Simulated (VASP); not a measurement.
# CdTe (P6_3mc) in VASP: G0W0 quasiparticle levels with LDA

Aim: the G0W0 quasiparticle levels of CdTe with LDA.

Program: VASP 6.6.1. These are calculated values, not measurements. Logs are shortened: lines on timing, memory, paths and dates and some standing lists are left out, and cuts for length are marked.

## 1. The crystal as given

Symmetry: P6_3mc, No. 186, hexagonal system. Conventional cell: a = 4.633 Å, b = 4.633 Å, c = 7.602 Å, α = 90.00°, β = 90.00°, γ = 120.00°. Around Te (site symmetry 3m) lie 4 Cd at 2.84 to 2.85 Å. Cd (site symmetry 3m) has 4 Te at 2.84 to 2.85 Å as nearest neighbours.

Measurements of this composition are mostly on another form, of space group No. 216.

## 2. G0W0 quasiparticle levels, LDA

Contents of POSCAR:

```
CdTe
1.0
    4.6332671542      0.0000000000      0.0000000000
   -2.3166335771      4.0125270580      0.0000000000
    0.0000000000      0.0000000000      7.6024321800
Te Cd
2 2
Direct
    0.6666666667      0.3333333333      0.8746354400
    0.3333333333      0.6666666667      0.3746354400
    0.6666666667      0.3333333333      0.5003645600
    0.3333333333      0.6666666667      0.0003645600
```

Contents of INCAR.step1:

```
PREC = Accurate ; ENCUT = 500
EDIFF = 1E-8 ; ISMEAR = 0
SIGMA = 0.01 ; LREAL = F
LASPH = T ; NELM = 100
ALGO = Fast ; LWAVE = T
LCHARG = F ; KPAR = 4
```

Contents of INCAR.step2:

```
PREC = Accurate ; ENCUT = 500
EDIFF = 1E-8 ; ISMEAR = 0
SIGMA = 0.01 ; LREAL = F
LASPH = T ; NELM = 1
ALGO = Exact ; LWAVE = T
LCHARG = F ; NBANDS = 438
LOPTICS = T ; ISTART = 1
KPAR = 4
```

Contents of INCAR.step3:

```
PREC = Accurate ; ENCUT = 500
EDIFF = 1E-8 ; ISMEAR = 0
SIGMA = 0.01 ; LREAL = F
LASPH = T ; ALGO = EVGW0
LWAVE = F ; LCHARG = F
NELMGW = 1 ; NBANDS = 438
ENCUTGW = 120 ; NOMEGA = 50
PRECFOCK = Fast ; ISTART = 1
NBANDSGW = 26 ; KPAR = 4
```

Contents of KPOINTS:

```
regular mesh
0
Gamma
  4 4 2
```

Potentials or basis: VASP PAW LDA potentials, release 64 (Te_GW, Cd_GW).

On the command line:

```sh
cat potpaw_LDA.64/Te_GW/POTCAR potpaw_LDA.64/Cd_GW/POTCAR > POTCAR
cp INCAR.step1 INCAR
mpirun -np 4 vasp_std > vasp.out
cp INCAR.step2 INCAR
mpirun -np 4 vasp_std > vasp.out
cp INCAR.step3 INCAR
mpirun -np 4 vasp_std > vasp.out
```

OUTCAR:

```text
PREC = Accurate
   ENCUT = 500
   EDIFF = 1E-8
   ISMEAR = 0
   LREAL = F
   LASPH = T
   NELMGW = 1
   ENCUTGW = 120
   PRECFOCK = Fast
   ISTART = 1

 ion  position               nearest neighbor table
   1  0.667  0.333  0.875-   4 2.84   4 2.84   4 2.84   3 2.85
   2  0.333  0.667  0.375-   3 2.84   3 2.84   3 2.84   4 2.85
   3  0.667  0.333  0.500-   2 2.84   2 2.84   2 2.84   1 2.85
   4  0.333  0.667  0.000-   1 2.84   1 2.84   1 2.84   2 2.85

  LATTYP: Found a hexagonal cell.
 ALAT       =     4.6332671542
 C/A-ratio  =     1.6408361372

  Lattice vectors:

 A1 = (   4.6332671542,   0.0000000000,   0.0000000000)
 A2 = (  -2.3166335771,   4.0125270580,   0.0000000000)
 A3 = (   0.0000000000,   0.0000000000,   7.6024321800)

Analysis of symmetry for initial positions (statically):
=====================================================================
 Subroutine PRICEL returns:
 Original cell was already a primitive cell.

 Routine SETGRP: Setting up the symmetry group for a
 hexagonal supercell.

 Subroutine GETGRP returns: Found 12 space group operations
 (whereof  6 operations were pure point group operations)
 out of a pool of 24 trial point group operations.

The static configuration has the point symmetry C_3v.
 The point group associated with its full space group is C_6v.

Analysis of symmetry for dynamics (positions and initial velocities):
=====================================================================
 Subroutine PRICEL returns:
 Original cell was already a primitive cell.

 Routine SETGRP: Setting up the symmetry group for a
 hexagonal supercell.

 Subroutine GETGRP returns: Found 12 space group operations
 (whereof  6 operations were pure point group operations)
 out of a pool of 24 trial point group operations.

The dynamic configuration has the point symmetry C_3v.
 The point group associated with its full space group is C_6v.

 Subroutine INISYM returns: Found 12 space group operations
 (whereof  6 operations are pure point group operations),
 and found     1 'primitive' translations

----------------------------------------------------------------------------------------

                                     Primitive cell

  volume of cell :     141.3377

  direct lattice vectors                    reciprocal lattice vectors
     4.633267154  0.000000000  0.000000000     0.215830421  0.124609752  0.000000000
    -2.316633577  4.012527058  0.000000000     0.000000000  0.249219503  0.000000000
     0.000000000  0.000000000  7.602432180     0.000000000  0.000000000  0.131536852

  length of vectors
     4.633267154  4.633267154  7.602432180     0.249219503  0.249219503  0.131536852

  position of ions in fractional coordinates (direct lattice)
     0.666666667  0.333333333  0.874635440
     0.333333333  0.666666667  0.374635440
     0.666666667  0.333333333  0.500364560
     0.333333333  0.666666667  0.000364560

  ion indices of the primitive-cell ions
   primitive index   ion index
                 1           1
                 2           2
                 3           3
                 4           4

----------------------------------------------------------------------------------------

 KPOINTS: regular mesh

Automatic generation of k-mesh.
 Grid dimensions read from file:
 generate k-points for:    4    4    2

 Generating k-lattice:

  Cartesian coordinates                     Fractional coordinates (reciprocal lattice)
     0.053957605  0.031152438  0.000000000     0.250000000 -0.000000000  0.000000000
     0.000000000  0.062304876  0.000000000     0.000000000  0.250000000  0.000000000
     0.000000000  0.000000000  0.065768426     0.000000000  0.000000000  0.500000000

  Length of vectors
     0.062304876  0.062304876  0.065768426

  Shift w.r.t. Gamma in fractional coordinates (k-lattice)
     0.000000000  0.000000000  0.000000000

 Subroutine IBZKPT returns following result:
 ===========================================

 Found      8 irreducible k-points:

 Following reciprocal coordinates:
            Coordinates               Weight
  0.000000  0.000000  0.000000      1.000000
  0.250000  0.000000  0.000000      6.000000
  0.500000  0.000000  0.000000      3.000000
  0.250000  0.250000  0.000000      6.000000
  0.000000  0.000000  0.500000      1.000000
  0.250000  0.000000  0.500000      6.000000
  0.500000  0.000000  0.500000      3.000000
  0.250000  0.250000  0.500000      6.000000
   k-points           NKPTS =      8   k-points in BZ     NKDIM =     32   number of bands    NBANDS=    438
   number of dos      NEDOS =    301   number of ions     NIONS =      4
   total plane-waves  NPLWV =  72576
   dimension x,y,z NGX =    36 NGY =   36 NGZ =   56
   dimension x,y,z NGXF=    72 NGYF=   72 NGZF=  112
   ions per type =               2   2
   NGX,Y,Z   is equivalent  to a cutoff of  12.92, 12.92, 12.25 a.u.
   NGXF,Y,Z  is equivalent  to a cutoff of  25.83, 25.83, 24.49 a.u.
 SYSTEM =  unknown system
   PREC   = accura    normal or accurate (medium, high low for compatibility)
   ISTART =      1    job   : 0-new  1-cont  2-samecut
   ICHARG =      0    charge: 1-file 2-atom 10-const
   ISPIN  =      1    spin polarized calculation?
   LNONCOLLINEAR =      F non collinear calculations
   LSORBIT =      F    spin-orbit coupling
   LASPH  =      T    aspherical Exc in radial PAW
   ENCUT  =  500.0 eV  36.75 Ry    6.06 a.u.   8.45  8.45 13.86*2*pi/ulx,y,z
   NELM   =     60;   NELMIN=  2; NELMDL=  0     # of ELM steps
   EDIFF  = 0.1E-07   stopping-criterion for ELM
   LREAL  =      F    real-space projection
   EDIFFG = 0.1E-06   stopping-criterion for IOM
   NSW    =      0    number of steps for IOM
   IBRION =     -1    ionic relax: 0-MD 1-quasi-New 2-CG
   NFREE  =      0    steps in history (QN), initial steepest desc. (CG)
   ISIF   =      0    stress and relaxation
   ISYM   =      3    0-nonsym 1-usesym 2-fastsym
   POTIM  = 0.5000    time-step for ionic-motion
   TEBEG  =    0.0;   TEEND  =   0.0 temperature during run
   PSTRESS=    0.0 pullay stress
   NELECT =      36.0000    total number of electrons
   NUPDOWN=      -1.0000    fix difference up-down
   EMIN   =  10.00;   EMAX   =-10.00  energy-range for DOS
   EFERMI =   0.00;   METHOD = LEGACY
   ISMEAR =     0;   SIGMA  =   0.01  broadening in eV -4-tet -1-fermi 0-gaus
   EFERMI_NEDOS =   21; number of points for ismear=-14 and -15
   IALGO  =     38    algorithm
   IMIX   =      4    mixing-type and parameters
     AMIX     =   0.40;   BMIX     =  1.00
     AMIX_MAG =   1.60;   BMIX_MAG =  1.00
  volume/ion in A,a.u.               =      35.33       238.45
  Fermi-wavevector in a.u.,A,eV,Ry     =   1.037743  1.961049 14.652250  1.076910
  Thomas-Fermi vector in A             =   2.172195
   LORBIT       =      0    0 simple, 1 ext, 2 COOP (PROOUT), +10 PAW based schemes
   GGA     = CA    functional components
   LHFCALC =     T    Hartree Fock is set to
   PRECFOCK=fast      Normal, Fast or Accurate (Low or Medium for compatibility)
   ENCUT4O =  -1.0   cutoff for four orbital integrals eV
   NKREDX  =     1    reduce k-point grid by
   NKREDY  =     1    reduce k-point grid by
   NKREDZ  =     1    reduce k-point grid by
   AEXX    =    1.0000 exact exchange contribution
   HFSCREEN=    0.0000 screening length (either q_TF or 0.3 A-1)
   HFSCREENC=   0.0000 screening length for correlation (either q_TF or 0.3 A-1)
   ENCUTFOCK=  -1.0 apply spherical cutoff to Coloumb kernel
   IVDW    =     0    specifies the selected vdW correction
   LEPSILON=     F    determine dielectric tensor
   LRPA    =     F    only Hartree local field effects (RPA)
   LRPAFORCE           =     F    calculate RPA forces
   ENCUTGW             = 120.0    cutoff for response function in eV
   ENCUTGWSOFT         =  96.0    soft cutoff for Coulomb kernel in GW response function in eV
   ENCUTLF             =  -1.0    cutoff for local field effects
   NELMGW              =     1    number of iterations in solving QP/BSE equation
   NELMHF              =     1    number of iterations in the inner HF iteration
   NKREDLFX            =     1    NKREDLFY  =   1   NKREDLFZ  =   1
 non-spin polarized calculation
 Gauss-broadening in eV      SIGMA  =   0.01
  energy-cutoff  :      500.00
  volume of cell :      141.34
 maximum number of plane-waves:      3633
 NGX is ok and might be reduce to    36
  NGX = 18; NGY = 18; NGZ = 30
   NGX = 17   NGY = 17   NGZ = 27
 maximum number of plane-waves:       434
 NGX is ok and might be reduce to    18

 QP shifts <psi_nk| G(iteration)W_0 |psi_nk>: iteration 1
 for sc-GW calculations column KS-energies equals QP-energies in previous step
 and V_xc(KS)=  KS-energies - (<T + V_ion + V_H > + <T+V_H+V_ion>^1  + <V_x>^1)

 k-point   1 :       0.0000    0.0000    0.0000
  band No.  KS-energies  QP-energies   sigma(KS)   V_xc(KS)     V^pw_x(r,r')   Z            occupation Imag(sigma)

      1      -8.2883      -8.4445     -11.4606     -11.2047     -17.1847       0.6105       2.0000       0.4592
      2      -7.9162      -8.1894     -12.2921     -11.8590     -17.8405       0.6307       2.0000       0.3823
      3      -5.4391      -7.0478     -17.6979     -15.3036     -22.9354       0.6719       2.0000      -0.2191
      4      -5.4316      -7.0369     -17.7041     -15.3149     -22.9510       0.6719       2.0000      -0.2061
      5      -5.4316      -7.0369     -17.7041     -15.3149     -22.9510       0.6719       2.0000      -0.2061
      6      -5.3891      -7.0053     -17.7704     -15.3653     -23.0056       0.6720       2.0000      -0.2139
[... 18 lines left out ...]
     25       8.3805       8.6609      -8.8913      -9.2807      -4.3878       0.7202       0.0000      -0.2017
     26       9.7918       9.9434      -7.2688      -7.4779      -2.3263       0.7245       0.0000      -0.2596

 k-point   2 :       0.2500    0.0000    0.0000
  band No.  KS-energies  QP-energies   sigma(KS)   V_xc(KS)     V^pw_x(r,r')   Z            occupation Imag(sigma)

      1      -8.1167      -8.3176     -11.7858     -11.4623     -17.4231       0.6210       2.0000       0.4326
      2      -7.8469      -8.1498     -12.4845     -12.0081     -18.0121       0.6358       2.0000       0.3623
      3      -5.4078      -7.0223     -17.7442     -15.3430     -22.9797       0.6723       2.0000      -0.2206
      4      -5.4007      -7.0124     -17.7525     -15.3541     -22.9958       0.6720       2.0000      -0.2083
      5      -5.3455      -6.9733     -17.8312     -15.4150     -23.0620       0.6737       2.0000      -0.2188
      6      -5.3455      -6.9733     -17.8312     -15.4150     -23.0620       0.6737       2.0000      -0.2188
[... 168 lines left out ...]
     25       9.6775       9.8826      -8.3051      -8.5943      -3.4660       0.7091       0.0000      -0.2634
     26       9.6775       9.8826      -8.3051      -8.5943      -3.4660       0.7091       0.0000      -0.2634

 k-point   8 :       0.2500    0.2500    0.5000
  band No.  KS-energies  QP-energies   sigma(KS)   V_xc(KS)     V^pw_x(r,r')   Z            occupation Imag(sigma)

      1      -7.8544      -8.1479     -12.4406     -11.9770     -17.9718       0.6331       2.0000       0.3658
      2      -7.8544      -8.1479     -12.4406     -11.9770     -17.9718       0.6331       2.0000       0.3658
      3      -5.3549      -6.9796     -17.8110     -15.3976     -23.0431       0.6732       2.0000      -0.2211
      4      -5.3549      -6.9796     -17.8110     -15.3976     -23.0431       0.6732       2.0000      -0.2211
      5      -5.3423      -6.9737     -17.8470     -15.4259     -23.0806       0.6739       2.0000      -0.2200
      6      -5.3423      -6.9737     -17.8470     -15.4259     -23.0806       0.6739       2.0000      -0.2200
[... 18 lines left out ...]
     25       8.9925       9.2121      -8.3772      -8.6817      -3.8138       0.7211       0.0000      -0.2190
     26       8.9925       9.2121      -8.3772      -8.6817      -3.8138       0.7211       0.0000      -0.2190
```

Run time: 6.9 min. Hardware: 4 MPI ranks of Intel Xeon 6975P-C (Granite Rapids), shared host; peak memory 2.8 GiB.

Results:

```yaml
Band_gap_on_the_k_mesh_mean-field_level: 0.46 eV, direct
Quasiparticle_gap: 1.22 eV
Least_direct_quasiparticle_gap: 1.22 eV
```

Caveat: screening cutoff and mesh are small and nothing is extrapolated, so the quasiparticle values aren't converged; spin-orbit coupling is left out, which moves the levels of the heavy elements.

Follow-up:

The output of the VASP run above holds a warning:

```
Automatic setting of frequency mesh for GW failed. Frequency mesh
properly not suitable for determining QP energies. Consider
increasing number of kpoints.
```

The frequency grid, with NOMEGA = 50 and OMEGAMAX left to VASP, is too coarse for a Kohn–Sham gap of 0.46 eV. The warning speaks of k-points, but it appears when OMEGAMAX/NOMEGA is more than about half the Kohn–Sham gap, and a denser frequency grid ends it on the same k mesh.

The run was repeated with these lines in the INCAR, and nothing else changed:

```
NOMEGA = 144
OMEGAMAX = 30
```

The warning no longer appears. A third run, with NOMEGA = 240, tests whether that is enough.

|  | first run | second run | third run |
| --- | --- | --- | --- |
| quasiparticle gap (eV) | 1.22 | 1.22 | 1.19 |

Here the coarse grid did little harm: the three gaps lie within 0.03 eV. That could only be known by checking. The k mesh, the bands and the response cutoff are unchanged, so this says nothing about their convergence.

All runs used VASP 6.6.1, the later ones in a build with local bug fixes that don't change this comparison. The second took 43 min on one core of an Intel Xeon Platinum 8375C, on a shared host.
